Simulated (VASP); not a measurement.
# GW-BSE spectrum of NaCl, part 2 of 3

Aim: the optical spectrum of NaCl with the electron-hole interaction. The cell is of the rock-salt type, one of the forms listed for this formula. The start is a cell from a database of measured crystal structures.

VASP 6.6.1, plane waves and PAW; the level of theory is named at each step.

So far. Step 2 (Ground state): The cell has a gap of 5.16 eV on mesh and path. Step 3 (Empty bands): WAVECAR now holds 104 bands for 16 electrons. Its independent-particle dielectric tensor has xx, yy, zz = 2.8, 2.8, 2.8 on this mesh, which isn't tested for convergence in mesh or bands and lacks local fields.

The database entry behind the starting cell differs from later determinations by our own check (an axis about 0.4 % short against later determinations), so it need not match the best structure at ambient conditions.

### Step 4. G0W0

This step: G0W0 on PBE; plane waves and PAW (Cl_GW, Na_sv_GW) (VASP 6.6.1).

One pass of GW corrects the levels to first order, with G and W from the starting orbitals. LWAVE keeps the quasiparticle levels in WAVECAR, and the W files hold the screened interaction for the next step.

Input file INCAR:

```
SYSTEM = NaCl
PREC = Accurate
ENCUT = 400
ISMEAR = 0
SIGMA = 0.01
LREAL = .FALSE.
GGA = PE
NBANDS = 104
ALGO = EVGW0
NELMGW = 1
ENCUTGW = 100
NOMEGA = 48
PRECFOCK = Fast
NBANDSGW = 16
LWAVE = .TRUE.
LCHARG = .FALSE.
```

Input file POSCAR:

```
NaCl
1.0
    0.0000000000      2.8100000000      2.8100000000
    2.8100000000      0.0000000000      2.8100000000
    2.8100000000      2.8100000000      0.0000000000
Cl Na
1 1
Direct
    0.5000000000      0.5000000000      0.5000000000
    0.0000000000      0.0000000000      0.0000000000
```

Input file KPOINTS:

```
Automatic mesh
0
Gamma
6 6 6
0 0 0
```

The projector-augmented-wave data sets are Cl_GW and Na_sv_GW (PBE family, release 64).

On the command line:

```console
$ mpirun -np 8 vasp_std
```

Output:

```text
[banner, memory and clock lines left out]
running    8 mpi-ranks, on    1 nodes
 distrk:  each k-point on    8 cores,    1 groups
 distr:  one band on    1 cores,    8 groups

 POSCAR found type information on POSCAR ClNa
 POSCAR found :  2 types and       2 ions
 [... a notice as in an earlier step ...]

|                                                                             |
|           W    W    AA    RRRRR   N    N  II  N    N   GGGG   !!!           |
|           W    W   A  A   R    R  NN   N  II  NN   N  G    G  !!!           |
|           W    W  A    A  R    R  N N  N  II  N N  N  G       !!!           |
|           W WW W  AAAAAA  RRRRR   N  N N  II  N  N N  G  GGG   !            |
|           WW  WW  A    A  R   R   N   NN  II  N   NN  G    G                |
|           W    W  A    A  R    R  N    N  II  N    N   GGGG   !!!           |
|                                                                             |
|     The default for ENCUTGWSOFT is different in this version of VASP.       |
|     please manually set ENCUTGWSOFT =100 in the INCAR file.                 |
|                                                                             |

 LDA part: xc-table for (Slater+PW92), standard interpolation
 found WAVECAR, reading the header
 POSCAR, INCAR and KPOINTS ok, starting setup
 FFT: planning ... GRIDC
 FFT: planning ... GRID_SOFT
 FFT: planning ... GRID
 reading WAVECAR
 the WAVECAR file was read successfully
 initial charge from wavefunction
 available memory per node:    135.47 GB, setting MAXMEM to    138718

 The Fermi energy was updated, please check that it is located mid-gap
 values below the HOMO (VB) or above the LUMO (CB) will cause erroneous energies
 E-fermi :   1.7024

 calculate exact exchange contribution
 the WAVEDER file was read successfully
energies w=
    0.000    0.000    1.615    0.000    3.223    0.000    4.820    0.000
    6.401    0.000    7.962    0.000    9.499    0.000   11.011    0.000
   12.496    0.000   13.956    0.000   15.390    0.000   16.802    0.000
   18.192    0.000   19.564    0.000   20.922    0.000   22.269    0.000
   23.610    0.000   24.948    0.000   26.290    0.000   27.639    0.000
   29.002    0.000   30.384    0.000   31.793    0.000   33.234    0.000
   34.717    0.000   36.250    0.000   37.843    0.000   39.507    0.000
   41.256    0.000   43.105    0.000   45.072    0.000   47.178    0.000
   49.450    0.000   51.917    0.000   54.619    0.000   57.603    0.000
   60.928    0.000   64.671    0.000   68.931    0.000   73.837    0.000
   79.565    0.000   86.357    0.000   94.553    0.000  104.654    0.000
  117.419    0.000  134.064    0.000  156.657    0.000  189.036    0.000
 responsefunction array rank=     120
 LDA part: xc-table for (Slater+PW92), standard interpolation

 min. memory requirement per mpi rank    168.4 MB, per node   1347.5 MB

 allocating   6 responsefunctions rank=   120
 shmem allocating  48 responsefunctions rank=   120
 response function shared by NCSHMEM nodes    1
 Doing            6  frequencies on each core in blocks of           48
NQ=   1    0.0000    0.0000    0.0000,
|.........|.........|.........|.........|.........|.........|.........|.........
 performed        385000 updates of chi_q(r,r)
 total number of BLAS operations         39.33 Gflops
NQ=   2    0.1667    0.0000    0.0000,
|.........|.........|.........|.........|.........|.........|.........|.........
 performed       1076000 updates of chi_q(r,r)
 total number of BLAS operations         99.14 Gflops
NQ=   3    0.3333    0.0000    0.0000,
|.........|.........|.........|.........|.........|.........|.........|.........
 performed       1767000 updates of chi_q(r,r)
 total number of BLAS operations        152.25 Gflops
NQ=   4    0.5000    0.0000    0.0000,
|.........|.........|.........|.........|.........|.........|.........|.........
 performed       2291000 updates of chi_q(r,r)
 total number of BLAS operations        201.22 Gflops
NQ=   5    0.1667    0.1667    0.0000,
|.........|.........|.........|.........|.........|.........|.........|.........
 performed       2905000 updates of chi_q(r,r)
 total number of BLAS operations        247.48 Gflops
NQ=   6    0.3333    0.1667    0.0000,
|.........|.........|.........|.........|.........|.........|.........|.........
 performed       3875000 updates of chi_q(r,r)
 total number of BLAS operations        329.87 Gflops
NQ=   7    0.5000    0.1667    0.0000,
|.........|.........|.........|.........|.........|.........|.........|.........
 performed       4845000 updates of chi_q(r,r)
 total number of BLAS operations        405.99 Gflops
NQ=   8   -0.3333    0.1667    0.0000,
|.........|.........|.........|.........|.........|.........|.........|.........
 performed       5815000 updates of chi_q(r,r)
 total number of BLAS operations        482.10 Gflops
NQ=   9   -0.1667    0.1667    0.0000,
|.........|.........|.........|.........|.........|.........|.........|.........
 performed       6612000 updates of chi_q(r,r)
 total number of BLAS operations        544.65 Gflops
NQ=  10    0.3333    0.3333    0.0000,
|.........|.........|.........|.........|.........|.........|.........|.........
 performed       7226000 updates of chi_q(r,r)
 total number of BLAS operations        597.83 Gflops
NQ=  11    0.5000    0.3333    0.0000,
|.........|.........|.........|.........|.........|.........|.........|.........
 performed       8196000 updates of chi_q(r,r)
 total number of BLAS operations        678.63 Gflops
NQ=  12   -0.3333    0.3333    0.0000,
|.........|.........|.........|.........|.........|.........|.........|.........
 performed       8993000 updates of chi_q(r,r)
 total number of BLAS operations        743.73 Gflops
NQ=  13    0.5000    0.5000    0.0000,
|.........|.........|.........|.........|.........|.........|.........|.........
 performed       9477000 updates of chi_q(r,r)
 total number of BLAS operations        776.56 Gflops
NQ=  14    0.5000    0.3333    0.1667,
|.........|.........|.........|.........|.........|.........|.........|.........
 performed      10454000 updates of chi_q(r,r)
 total number of BLAS operations        856.32 Gflops
NQ=  15   -0.3333    0.3333    0.1667,
|.........|.........|.........|.........|.........|.........|.........|.........
 performed      11344000 updates of chi_q(r,r)
 total number of BLAS operations        933.41 Gflops
NQ=  16   -0.3333    0.5000    0.1667,
|.........|.........|.........|.........|.........|.........|.........|.........
 performed      12141000 updates of chi_q(r,r)
 total number of BLAS operations       1002.43 Gflops
 resolving degeneracies of screened two electron integrals

 calculate QP shifts <psi_nk| G(iteration)W_0 |psi_nk>: iteration 1
 writing wavefunctions
 entering main loop
```

It took 98 s on 8 MPI ranks of Intel Xeon Platinum 8559C (Emerald Rapids), shared host; peak memory 1.9 GiB.

Parts of OUTCAR (step 4):

```text
The static configuration has the point symmetry O_h .

 Found     16 irreducible k-points:

   k-points           NKPTS =     16   k-points in BZ     NKDIM =    216   number of bands    NBANDS=    104

   NELECT =      16.0000    total number of electrons

 E-fermi :   1.7024

 QP shifts <psi_nk| G(iteration)W_0 |psi_nk>: iteration 1
 for sc-GW calculations column KS-energies equals QP-energies in previous step
 and V_xc(KS)=  KS-energies - (<T + V_ion + V_H > + <T+V_H+V_ion>^1  + <V_x>^1)
 k-point   1 :       0.0000    0.0000    0.0000
  band No.  KS-energies  QP-energies   sigma(KS)   V_xc(KS)     V^pw_x(r,r')   Z            occupation Imag(sigma)
    ...
      5     -13.5584     -14.9489     -16.9101     -14.9637     -24.2366       0.7144       2.0000       1.6870
      6      -0.8754      -2.6662     -16.7769     -14.5356     -18.8681       0.7990       2.0000       0.1878
      7      -0.8754      -2.6662     -16.7769     -14.5356     -18.8681       0.7990       2.0000       0.1878
      8      -0.8754      -2.6662     -16.7769     -14.5356     -18.8681       0.7990       2.0000       0.1878
      9       4.2803       5.2292      -7.0545      -8.1647      -4.1182       0.8547       0.0000      -0.1492
     10      10.1739      11.4759      -6.7623      -8.3076      -3.5249       0.8425       0.0000      -0.1949
     11      10.1739      11.4759      -6.7623      -8.3076      -3.5249       0.8425       0.0000      -0.1949
     12      10.1739      11.4759      -6.7623      -8.3076      -3.5249       0.8425       0.0000      -0.1949
    ...

 k-point   2 :       0.1667    0.0000    0.0000
  band No.  KS-energies  QP-energies   sigma(KS)   V_xc(KS)     V^pw_x(r,r')   Z            occupation Imag(sigma)
    ...
      5     -13.4760     -14.8575     -17.0115     -15.0784     -24.3236       0.7147       2.0000       1.6596
      6      -1.4842      -3.3597     -16.0039     -13.6419     -18.0975       0.7940       2.0000       0.2014
      7      -0.9458      -2.7530     -16.7032     -14.4401     -18.8032       0.7985       2.0000       0.1897
      8      -0.9458      -2.7530     -16.7032     -14.4401     -18.8032       0.7985       2.0000       0.1897
      9       5.0980       6.1097      -7.5443      -8.7392      -4.5933       0.8467       0.0000      -0.1552
     10       9.4182      10.5718      -6.6391      -8.0117      -3.4376       0.8404       0.0000      -0.1964
     11      10.4557      11.7949      -6.9418      -8.5378      -3.6609       0.8391       0.0000      -0.2024
     12      10.4557      11.7949      -6.9418      -8.5378      -3.6609       0.8391       0.0000      -0.2024
    ...

 k-point   3 :       0.3333    0.0000    0.0000
  band No.  KS-energies  QP-energies   sigma(KS)   V_xc(KS)     V^pw_x(r,r')   Z            occupation Imag(sigma)
    ...
      5     -13.3037     -14.6644     -17.2282     -15.3249     -24.5115       0.7149       2.0000       1.6057
      6      -2.4278      -4.4819     -15.2362     -12.6471     -17.4513       0.7933       2.0000       0.2350
      7      -1.0802      -2.9166     -16.5708     -14.2670     -18.6891       0.7971       2.0000       0.1936
      8      -1.0802      -2.9166     -16.5708     -14.2670     -18.6891       0.7971       2.0000       0.1936
      9       6.2036       7.2062      -7.1278      -8.3115      -4.1302       0.8471       0.0000      -0.1644
     10       9.2425      10.5162      -7.7342      -9.2697      -4.4049       0.8296       0.0000      -0.2208
     11      10.2717      11.6936      -7.4118      -9.1049      -4.1478       0.8398       0.0000      -0.1993
     12      10.2717      11.6936      -7.4118      -9.1049      -4.1478       0.8398       0.0000      -0.1993
    ...

[... 7 parts as in an earlier step ...]

[... 5 further parts left out ...]
```

Numbers from this step:

```yaml
quasiparticle_gap_on_the_mesh: 7.895 eV
smallest_direct_quasiparticle_gap_on_the_mesh: 7.895 eV
gap_of_the_starting_orbitals_on_the_mesh: 5.156 eV
```

GW takes the gap from 5.156 to 7.895 eV. The value holds for 104 bands, ENCUTGW = 100 eV and this mesh, and isn't shown to be converged in them.

### Rerun on a finer frequency grid

One setting of the run of step 4 needs a second look, although the log doesn't warn of it: the frequency grid. The input set NOMEGA = 48 and nothing else about the grid, which reaches 189 eV with a spacing of 1.51 eV near 10 eV. Unless CSHIFT is set, fewer frequencies also mean a wider broadening of the response, and a wide broadening shifts the quasiparticle levels.

The rerun takes more frequencies, sets the end of the grid's dense part (OMEGAMAX), and fixes CSHIFT so that grid and broadening can be tested one at a time. After a fresh ground state and empty bands, the GW step runs with these changes:

```diff
-NOMEGA = 48
+NOMEGA = 384
+MAXMEM = 1400
+OMEGAMAX = 30
+CSHIFT = 0.2
```

MAXMEM only caps each rank's memory. Started by `mpirun -np 8 vasp_std`, it gives these band edges in OUTCAR:

```text
 k-point   1 :       0.0000    0.0000    0.0000
  band No.  KS-energies  QP-energies   sigma(KS)   V_xc(KS)     V^pw_x(r,r')   Z            occupation Imag(sigma)
    ...
      8      -0.8754      -2.6539     -16.7629     -14.5356     -18.8681       0.7985       2.0000       0.0265
      9       4.2803       5.1954      -7.0999      -8.1647      -4.1182       0.8595       0.0000      -0.0298
```

All runs of the test:

| run | NOMEGA | OMEGAMAX (eV) | CSHIFT (eV) | spacing near 10 eV (eV) | gap (eV) | wall time |
| --- | --- | --- | --- | --- | --- | --- |
| first run | 48 | default | default | 1.51 | 7.895 | 98 s |
| the same again | 48 | default | default | 1.51 | 7.895 | 2 min |
| test | 192 | 30 | 0.4 | 0.30 | 7.853 | 2.3 min |
| test | 192 | 30 | 0.2 | 0.30 | 7.857 | 2.1 min |
| rerun | 384 | 30 | 0.2 | 0.15 | 7.849 | 2.1 min |

Doubling the grid from 192 to 384 points moves the gap by 7 meV. Halving the broadening from 0.4 to 0.2 eV moves it by 4 meV. The rerun is thus converged in the frequency integration to about 0.02 eV. Differences are taken before rounding. The first run was on 8 MPI ranks of Intel Xeon Platinum 8559C (Emerald Rapids), shared host. The new runs used another build of VASP 6.6.1, on 8 MPI ranks of AMD EPYC (Zen 3) in a virtual machine, shared host.

The quasiparticle gap on this mesh is 7.85 eV, not 7.90 eV: the first grid put it 0.05 eV too high. The GW correction to the starting gap is +2.69 eV in place of +2.74 eV. Any other number above that rests on the quasiparticle levels is still that of the coarse grid. The reruns keep the bands, response cutoff and k mesh of the first, so they say nothing about convergence in those.

[end of part 2 of 3]

[Lines on the potential files, build, host, timing and source positions are cut from VASP's logs without a mark.]

[Logs are printed without paths, hosts, clocks, repeated set-up lines and the standing remarks that a program may print on its own settings, such as how far it seeks lower states.]

[Hosts, paths, dates, database ids (printed as entryN), source tags and the programs' standing remarks are cut or masked in the printed files.]

[Pressures printed for these runs are not shown converged in the cutoff: they can be off by several GPa and have the wrong sign.]
